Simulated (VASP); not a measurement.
# A point defect in PtSe2 (Sudovikovite), part 2 of 4

Wanted: what a point defect costs in PtSe2 (Sudovikovite) and how the lattice relaxes round it. The start is a cell from a database of measured crystal structures.

VASP 6.6.1, plane waves and PAW; the level of theory is named at each step.

So far. Step 3 (Going on with the relaxation): The run ended after 2 ionic steps, 0.000 eV below its first step, once forces and stress met EDIFFG = -0.02. Step 4 (Relax the host again, on a new basis): The start already met the threshold, so nothing moved. The relaxed cell has a = 3.755, c = 5.961 Å (conventional setting).

The database entry behind the starting cell has ideal inner coordinates that were not refined, so it need not match the best structure at ambient conditions.

## 5. Screening in the host

Level of this step: PBE; plane waves and PAW (Pt, Se) (VASP).

Charged cells interact with their images through the host's screening, so the correction needs its dielectric constant.

Input file INCAR:

```
SYSTEM = PtSe2
PREC = Accurate
ENCUT = 300
EDIFF = 1E-08
NELM = 120
ISMEAR = 0
SIGMA = 0.05
LREAL = .FALSE.
ALGO = Normal
GGA = PE
NBANDS = 17
LASPH = .TRUE.
LWAVE = .FALSE.
LCHARG = .FALSE.
KPAR = 4
LEPSILON = .TRUE.
IBRION = 8
NSW = 1
```

Input file POSCAR:

```
PtSe2
1.0
    3.7550727865      0.0000000000      0.0000000000
   -1.8775363933      3.2519884262      0.0000000000
    0.0000000000      0.0000000000      5.9613467666
Pt Se
1 2
Direct
    0.0000000000      0.0000000000      0.0000000000
    0.6666666667      0.3333333333      0.7812838273
    0.3333333333      0.6666666667      0.2187161727
```

Input file KPOINTS:

```
Automatic mesh
0
Gamma
7 7 4
0 0 0
```

PAW data sets: Pt and Se (PBE family, release 64).

Run with:

```bash
> mpirun -np 4 vasp_std
```

Output:

```text
[... set-up lines as in an earlier step ...]
 entering main loop
       N       E                     dE             d eps       ncg     rms          rms(c)
DAV:   1     0.705496975031E+02    0.70550E+02   -0.71949E+03  1016   0.695E+02
DAV:   2    -0.122208719170E+02   -0.82771E+02   -0.79868E+02  1227   0.167E+02
DAV:   3    -0.151183793618E+02   -0.28975E+01   -0.28855E+01  1073   0.324E+01
DAV:   4    -0.151413120002E+02   -0.22933E-01   -0.22927E-01  1268   0.315E+00
DAV:   5    -0.151416177128E+02   -0.30571E-03   -0.30570E-03  1145   0.341E-01    0.119E+01
DAV:   6    -0.145313456822E+02    0.61027E+00   -0.45660E+00   974   0.202E+01    0.695E+00
DAV:   7    -0.143210899072E+02    0.21026E+00   -0.90475E-01   976   0.937E+00    0.353E+00
DAV:   8    -0.143078646562E+02    0.13225E-01   -0.61497E-02  1053   0.163E+00    0.791E-01
DAV:   9    -0.143047296789E+02    0.31350E-02   -0.98741E-03  1067   0.100E+00    0.197E-01
DAV:  10    -0.143050445010E+02   -0.31482E-03   -0.17694E-03  1122   0.250E-01    0.493E-02
DAV:  11    -0.143050541753E+02   -0.96743E-05   -0.65179E-05  1242   0.674E-02    0.301E-02
DAV:  12    -0.143050588268E+02   -0.46514E-05   -0.18322E-05  1010   0.289E-02    0.516E-03
DAV:  13    -0.143050592912E+02   -0.46439E-06   -0.22115E-06  1303   0.930E-03    0.181E-03
DAV:  14    -0.143050595338E+02   -0.24267E-06   -0.22080E-07  1025   0.304E-03    0.102E-03
DAV:  15    -0.143050596484E+02   -0.11462E-06   -0.31295E-08  1170   0.110E-03    0.228E-04
DAV:  16    -0.143050596586E+02   -0.10133E-07   -0.38350E-09   831   0.502E-04    0.106E-04
DAV:  17    -0.143050596604E+02   -0.17856E-08   -0.73551E-10   613   0.166E-04
   1 F= -.14305060E+02 E0= -.14305060E+02  d E =-.280521E-12
 Linear response reoptimize wavefunctions to high precision
DAV:   1    -0.143050596565E+02    0.38892E-08   -0.82339E-11   841   0.586E-05
DAV:   2    -0.143050596565E+02   -0.15916E-11   -0.26749E-12   518   0.172E-05
 Linear response G [H, r] |phi>, progress :
  Direction:   1
       N       E                     dE             d eps       ncg     rms
RMM:   1    -0.120121751053E+03   -0.12012E+03   -0.74794E+01  2481   0.801E+01
RMM:   2    -0.101149009333E+03    0.18973E+02   -0.97872E+00  1563   0.182E+01
RMM:   3    -0.101241636683E+03   -0.92627E-01   -0.18633E-01  1623   0.218E+00
RMM:   4    -0.101244946459E+03   -0.33098E-02   -0.38446E-03  1673   0.332E-01
RMM:   5    -0.101245008831E+03   -0.62372E-04   -0.14512E-04  1687   0.625E-02
RMM:   6    -0.101245010565E+03   -0.17344E-05   -0.13097E-05  1710   0.133E-02
RMM:   7    -0.101245010604E+03   -0.38946E-07   -0.74550E-06  1718   0.460E-03
RMM:   8    -0.101245010770E+03   -0.16612E-06   -0.88190E-06  1698   0.292E-03
RMM:   9    -0.101245010627E+03    0.14353E-06   -0.12357E-05  1521   0.259E-03
RMM:  10    -0.101245010576E+03    0.50683E-07   -0.26516E-05  1287   0.254E-03
RMM:  11    -0.101245010694E+03   -0.11787E-06   -0.23946E-04  1217   0.254E-03
RMM:  12    -0.101245010743E+03   -0.49496E-07   -0.14888E-04  1179   0.254E-03
 Linear response G [H, r] |phi>, progress :
  Direction:   2
       N       E                     dE             d eps       ncg     rms
RMM:   1    -0.120855299476E+03   -0.12086E+03   -0.86501E+01  2466   0.805E+01
RMM:   2    -0.100266896899E+03    0.20588E+02   -0.98322E+00  1550   0.182E+01
RMM:   3    -0.100357288416E+03   -0.90392E-01   -0.18321E-01  1617   0.217E+00
RMM:   4    -0.100360314090E+03   -0.30257E-02   -0.34930E-03  1673   0.321E-01
RMM:   5    -0.100360363939E+03   -0.49849E-04   -0.14552E-04  1675   0.604E-02
RMM:   6    -0.100360366325E+03   -0.23858E-05   -0.28187E-05  1696   0.132E-02
RMM:   7    -0.100360366377E+03   -0.51963E-07   -0.23624E-05  1703   0.479E-03
RMM:   8    -0.100360366420E+03   -0.43177E-07   -0.25180E-05  1687   0.321E-03
RMM:   9    -0.100360366589E+03   -0.16939E-06   -0.27841E-05  1490   0.291E-03
RMM:  10    -0.100360366341E+03    0.24792E-06   -0.90928E-05  1263   0.286E-03
RMM:  11    -0.100360366427E+03   -0.86020E-07   -0.64026E-05  1190   0.286E-03
RMM:  12    -0.100360366360E+03    0.67514E-07   -0.86979E-05  1179   0.286E-03
 Linear response G [H, r] |phi>, progress :
  Direction:   3
       N       E                     dE             d eps       ncg     rms
RMM:   1    -0.996951485607E+02   -0.99695E+02    0.15174E+02  2250   0.785E+01
RMM:   2    -0.101227278532E+03   -0.15321E+01   -0.67349E+00  1546   0.157E+01
RMM:   3    -0.101320524065E+03   -0.93246E-01   -0.14717E-01  1616   0.190E+00
RMM:   4    -0.101322912116E+03   -0.23881E-02   -0.30520E-03  1679   0.287E-01
RMM:   5    -0.101322949303E+03   -0.37186E-04   -0.11978E-04  1689   0.558E-02
RMM:   6    -0.101322951234E+03   -0.19313E-05   -0.12190E-05  1720   0.124E-02
RMM:   7    -0.101322951291E+03   -0.57099E-07   -0.72409E-06  1711   0.480E-03
RMM:   8    -0.101322951295E+03   -0.41795E-08   -0.72024E-06  1676   0.336E-03
RMM:   9    -0.101322951293E+03    0.25525E-08    0.74346E-06  1528   0.310E-03
RMM:  10    -0.101322951320E+03   -0.26664E-07    0.39800E-05  1263   0.306E-03
RMM:  11    -0.101322951393E+03   -0.73339E-07   -0.76624E-05  1193   0.306E-03
 Linear response to external field (no local field effect), progress :
  Direction:   1
       N       E                     dE             d eps       ncg     rms          rms(c)
RMM:   1    -0.416869061029E+01   -0.41687E+01   -0.30154E+01  2050   0.641E+00
RMM:   2    -0.441476112724E+01   -0.24607E+00   -0.75225E-02  1577   0.113E+00
RMM:   3    -0.441590368575E+01   -0.11426E-02   -0.16873E-03  1600   0.140E-01
RMM:   4    -0.441593820972E+01   -0.34524E-04   -0.34676E-05  1641   0.231E-02
RMM:   5    -0.441593871519E+01   -0.50547E-06   -0.15337E-06  1651   0.432E-03
RMM:   6    -0.441593873013E+01   -0.14942E-07   -0.73968E-08  1654   0.933E-04
RMM:   7    -0.441593872991E+01    0.22094E-09    0.77968E-09  1375   0.314E-04
 change of polarisation eV/A/(eV/A) component  1 :     8.832     0.181    -0.177
 dielectric tensor                  component  1 :    22.954     0.450    -0.439
 Linear response to external field (no local field effect), progress :
  Direction:   2
       N       E                     dE             d eps       ncg     rms          rms(c)
RMM:   1    -0.328086540841E+01   -0.32809E+01   -0.22273E+01  2041   0.635E+00
RMM:   2    -0.354133812397E+01   -0.26047E+00   -0.77589E-02  1585   0.119E+00
RMM:   3    -0.354252562166E+01   -0.11875E-02   -0.15722E-03  1622   0.145E-01
RMM:   4    -0.354255806493E+01   -0.32443E-04   -0.34931E-05  1651   0.244E-02
RMM:   5    -0.354255857418E+01   -0.50924E-06   -0.13991E-06  1654   0.457E-03
RMM:   6    -0.354255859097E+01   -0.16796E-07   -0.45819E-08  1650   0.101E-03
[...]
dielectric tensor                  component  2 :     0.258    19.333     0.000
 Linear response to external field, progress :
  Direction:   3
       N       E                     dE             d eps       ncg     rms          rms(c)
RMM:   1    -0.229875273195E+01   -0.22988E+01   -0.14662E+01  2027   0.567E+00
RMM:   2    -0.260902406063E+01   -0.31027E+00   -0.47323E-02  1556   0.104E+00    0.400E+00
RMM:   3    -0.173271670209E+01    0.87631E+00   -0.18827E+00  1557   0.532E+00    0.153E+00
RMM:   4    -0.166214482173E+01    0.70572E-01   -0.97671E-02  1544   0.146E+00    0.601E-01
RMM:   5    -0.169868408523E+01   -0.36539E-01   -0.22774E-02  1585   0.770E-01    0.185E-01
RMM:   6    -0.171172396493E+01   -0.13040E-01   -0.67002E-04  1611   0.154E-01    0.964E-02
RMM:   7    -0.171946708741E+01   -0.77431E-02   -0.28873E-04  1557   0.108E-01    0.190E-02
RMM:   8    -0.171951841762E+01   -0.51330E-04   -0.12341E-05  1582   0.183E-02    0.103E-02
RMM:   9    -0.172001096041E+01   -0.49254E-03    0.12376E-05  1563   0.151E-02    0.246E-03
RMM:  10    -0.172021869905E+01   -0.20774E-03   -0.80137E-06  1608   0.468E-03    0.136E-03
RMM:  11    -0.172021916448E+01   -0.46543E-06    0.54992E-06  1617   0.188E-03    0.396E-04
RMM:  12    -0.172021904312E+01    0.12136E-06   -0.21958E-07  1610   0.611E-04    0.110E-04
RMM:  13    -0.172021798033E+01    0.10628E-05   -0.86047E-07  1545   0.368E-04    0.508E-05
RMM:  14    -0.172021569327E+01    0.22871E-05    0.12980E-06  1212   0.196E-04    0.986E-06
 change of polarisation eV/A/(eV/A) component  3 :    -0.304    -0.552     3.246
 dielectric tensor                  component  3 :    -0.755    -1.372     9.068
 Linear response DOF=           4
 Linear response progress:
  Degree of freedom:   1/  4
       N       E                     dE             d eps       ncg     rms          rms(c)
RMM:   1    -0.254232134003E+00   -0.25423E+00   -0.25852E-01  3440   0.333E+00
RMM:   2    -0.247269858512E+00    0.69623E-02   -0.74624E-03  3072   0.503E-01    0.209E-01
RMM:   3    -0.247089777316E+00    0.18008E-03   -0.44191E-04  3380   0.124E-01    0.126E-01
RMM:   4    -0.247630247661E+00   -0.54047E-03   -0.62232E-04  3446   0.135E-01    0.237E-02
RMM:   5    -0.247663258151E+00   -0.33010E-04   -0.47700E-05  3426   0.407E-02    0.104E-02
RMM:   6    -0.247713648492E+00   -0.50390E-04   -0.12021E-06  3515   0.789E-03    0.152E-03
RMM:   7    -0.247693265700E+00    0.20383E-04   -0.67171E-07  3507   0.209E-03    0.863E-04
RMM:   8    -0.247684670493E+00    0.85952E-05   -0.46835E-07  3458   0.159E-03    0.145E-04
RMM:   9    -0.247683963627E+00    0.70687E-06   -0.67127E-07  3637   0.414E-04    0.159E-04
RMM:  10    -0.247684804267E+00   -0.84064E-06    0.15160E-08  3509   0.258E-04    0.461E-05
RMM:  11    -0.247685323172E+00   -0.51890E-06   -0.20536E-08  3756   0.143E-04    0.114E-05
RMM:  12    -0.247685497582E+00   -0.17441E-06   -0.32557E-08  3649   0.110E-04    0.915E-06
RMM:  13    -0.247685460459E+00    0.37123E-07   -0.59625E-08  3802   0.894E-05    0.475E-06
RMM:  14    -0.247685406161E+00    0.54298E-07   -0.16900E-08  3839   0.848E-05    0.993E-07
RMM:  15    -0.247685396089E+00    0.10072E-07   -0.32972E-08  3794   0.822E-05    0.192E-07
RMM:  16    -0.247685396497E+00   -0.40868E-09   -0.15903E-08  2763   0.809E-05    0.118E-07
 first order change of Fermi-energy  -0.27828E-03
 force on displaced ion       1 direction 1 : -14.250   0.000   0.000
 Born effective charge ion    1 direction 1 :   2.532   0.000   0.000
 Linear response progress:
  Degree of freedom:   2/  4
       N       E                     dE             d eps       ncg     rms          rms(c)
RMM:   1    -0.273439615801E+00   -0.27344E+00   -0.25607E-01  1659   0.333E+00
RMM:   2    -0.266346760046E+00    0.70929E-02   -0.73944E-03  1432   0.533E-01    0.218E-01
RMM:   3    -0.266065980874E+00    0.28078E-03   -0.80578E-04  1499   0.161E-01    0.125E-01
RMM:   4    -0.266328390022E+00   -0.26241E-03   -0.37738E-04  1526   0.107E-01    0.491E-02
RMM:   5    -0.266583256100E+00   -0.25487E-03   -0.32725E-05  1543   0.368E-02    0.172E-02
RMM:   6    -0.266657852271E+00   -0.74596E-04   -0.13309E-05  1490   0.203E-02    0.255E-03
RMM:   7    -0.266641113340E+00    0.16739E-04   -0.56414E-07  1613   0.460E-03    0.125E-03
RMM:   8    -0.266624896772E+00    0.16217E-04   -0.75125E-08  1601   0.136E-03    0.188E-04
RMM:   9    -0.266626312781E+00   -0.14160E-05   -0.25083E-09  1660   0.427E-04    0.115E-04
RMM:  10    -0.266627172282E+00   -0.85950E-06   -0.25640E-09  1576   0.267E-04    0.393E-05
RMM:  11    -0.266627357135E+00   -0.18485E-06   -0.58204E-09  1666   0.154E-04    0.171E-05
RMM:  12    -0.266627396375E+00   -0.39240E-07   -0.81404E-09  1698   0.997E-05    0.686E-06
RMM:  13    -0.266627482719E+00   -0.86344E-07   -0.12801E-07  1717   0.825E-05    0.205E-06
RMM:  14    -0.266627476166E+00    0.65530E-08   -0.19534E-08  1735   0.738E-05    0.829E-07
 first order change of Fermi-energy  -0.45769E-04
 force on displaced ion       1 direction 3 :   0.000  -0.000 -15.813
 Born effective charge ion    1 direction 3 :   0.000   0.000  -0.093
 Linear response progress:
  Degree of freedom:   3/  4
       N       E                     dE             d eps       ncg     rms          rms(c)
RMM:   1    -0.769340398971E-01   -0.76934E-01    0.62676E-02  8073   0.149E+00
RMM:   2    -0.763961228658E-01    0.53792E-03   -0.14047E-03  5269   0.218E-01    0.106E-01
RMM:   3    -0.763666611776E-01    0.29462E-04   -0.46191E-05  5766   0.405E-02    0.607E-02
RMM:   4    -0.764166141185E-01   -0.49953E-04   -0.29659E-05  5823   0.335E-02    0.598E-03
RMM:   5    -0.764054122261E-01    0.11202E-04   -0.90944E-07  5924   0.562E-03    0.156E-03
RMM:   6    -0.764007422373E-01    0.46700E-05   -0.41868E-08  5981   0.158E-03    0.414E-04
RMM:   7    -0.764011706750E-01   -0.42844E-06   -0.69917E-08  5950   0.664E-04    0.128E-04
RMM:   8    -0.764010495282E-01    0.12115E-06   -0.18705E-08  6044   0.219E-04    0.596E-05
RMM:   9    -0.764008220040E-01    0.22752E-06    0.22359E-08  5823   0.137E-04    0.288E-05
RMM:  10    -0.764007896512E-01    0.32353E-07   -0.29423E-08  5936   0.102E-04    0.564E-06
RMM:  11    -0.764008006656E-01   -0.11014E-07    0.12135E-08  6322   0.682E-05    0.345E-06
RMM:  12    -0.764008096521E-01   -0.89865E-08    0.89624E-09  5931   0.666E-05    0.558E-07
 first order change of Fermi-energy   0.26190E-04
 force on displaced ion       2 direction 1 :  -7.718  -0.001  -0.001
 Born effective charge ion    2 direction 1 :  -1.262   0.001  -0.000
 Linear response progress:
  Degree of freedom:   4/  4
       N       E                     dE             d eps       ncg     rms          rms(c)
RMM:   1    -0.966649288774E-01   -0.96665E-01    0.55290E-02  2154   0.144E+00
RMM:   2    -0.956254649650E-01    0.10395E-02   -0.15087E-03  1481   0.222E-01    0.153E-01
RMM:   3    -0.954119923019E-01    0.21347E-03   -0.11509E-04  1622   0.512E-02    0.952E-02
RMM:   4    -0.953134814700E-01    0.98511E-04   -0.50970E-05  1628   0.422E-02    0.342E-02
RMM:   5    -0.953156538341E-01   -0.21724E-05   -0.12529E-05  1627   0.194E-02    0.858E-03
RMM:   6    -0.953265634285E-01   -0.10910E-04   -0.69521E-08  1633   0.414E-03    0.376E-03
RMM:   7    -0.953357597025E-01   -0.91963E-05   -0.40845E-07  1615   0.349E-03    0.969E-04
RMM:   8    -0.953338914148E-01    0.18683E-05   -0.13203E-08  1645   0.827E-04    0.252E-04
RMM:   9    -0.953332852480E-01    0.60617E-06    0.14073E-08  1589   0.357E-04    0.744E-05
RMM:  10    -0.953335092136E-01   -0.22397E-06    0.28347E-08  1643   0.205E-04    0.291E-05
RMM:  11    -0.953335730297E-01   -0.63816E-07    0.15020E-08  1666   0.108E-04    0.948E-06
RMM:  12    -0.953335894046E-01   -0.16375E-07    0.63484E-08  1762   0.830E-05    0.202E-06
RMM:  13    -0.953335962150E-01   -0.68104E-08    0.48708E-08  1721   0.750E-05    0.120E-06
 first order change of Fermi-energy  -0.39136E-02
 force on displaced ion       2 direction 3 :   0.000   0.000  -9.482
 Born effective charge ion    2 direction 3 :   0.000  -0.000   0.039
 Born effective charges drift removed
 Linear response finished
```

Elapsed: 69 s, on 4 MPI ranks of Intel Xeon 6975P-C (Granite Rapids), shared host; peak memory 1 GiB; 4.5 min of CPU time.

## A fault in the set-up: too coarse a k mesh for the dielectric tensor

The dielectric tensor of the dielectric run in step 5 comes from a 7×7×4 mesh. It converges far more slowly with the k mesh than the energy does, because the transitions with the least energy weigh most and often lie in a small part of the zone. VASP doesn't warn of that, so only denser meshes can show it.

The rerun has a denser mesh (without the modes, to save time). Changes to INCAR:

```diff
-KPAR = 4
+KPAR = 8
-IBRION = 8
-NSW = 1
```

KPOINTS:

```
Automatic mesh
0
Gamma
14 14 8
0 0 0
```

KPAR shares the k points among the ranks. Before and after:

| run | k mesh | ε∞ xx | ε∞ zz | wall time |
| --- | --- | --- | --- | --- |
| first run | 7×7×4 | 19.333 | 9.068 | 69 s |
| the same again | 7×7×4 | 19.333 | 9.068 | 2.6 min |
| test | 11×11×6 | 19.956 | 9.125 | 88 s |
| rerun | 14×14×8 | 19.876 | 9.125 | 3.2 min |

The last step of the series changes these results by at most 0.081 in ε∞, which is about how well the rerun is converged in this setting. The first run was on 4 MPI ranks of Intel Xeon 6975P-C (Granite Rapids), shared host. The new runs used another build of VASP 6.6.1, on 8 MPI ranks of AMD EPYC (Zen 3) in a virtual machine, shared host.

ε∞ xx goes from 19.333 to 19.876 (+2.8 %). The new values replace the first ones. The other numbers above are still those of the first settings.

(Part 2 of 4 ends here.)

[Lines on the potential files, build, host, timing and source positions are cut from VASP's logs without a mark.]

[Logs are printed without paths, hosts, clocks, repeated set-up lines and the standing remarks that a program may print on its own settings, such as how far it seeks lower states.]

[Hosts, paths, dates, database ids (printed as entryN), source tags and the programs' standing remarks are cut or masked in the printed files.]

[In band tables of VASP the shares of atoms and orbitals are scaled to a sum of 1 inside the atoms' spheres.]

[Runs that stopped without an error message from VASP are left out.]
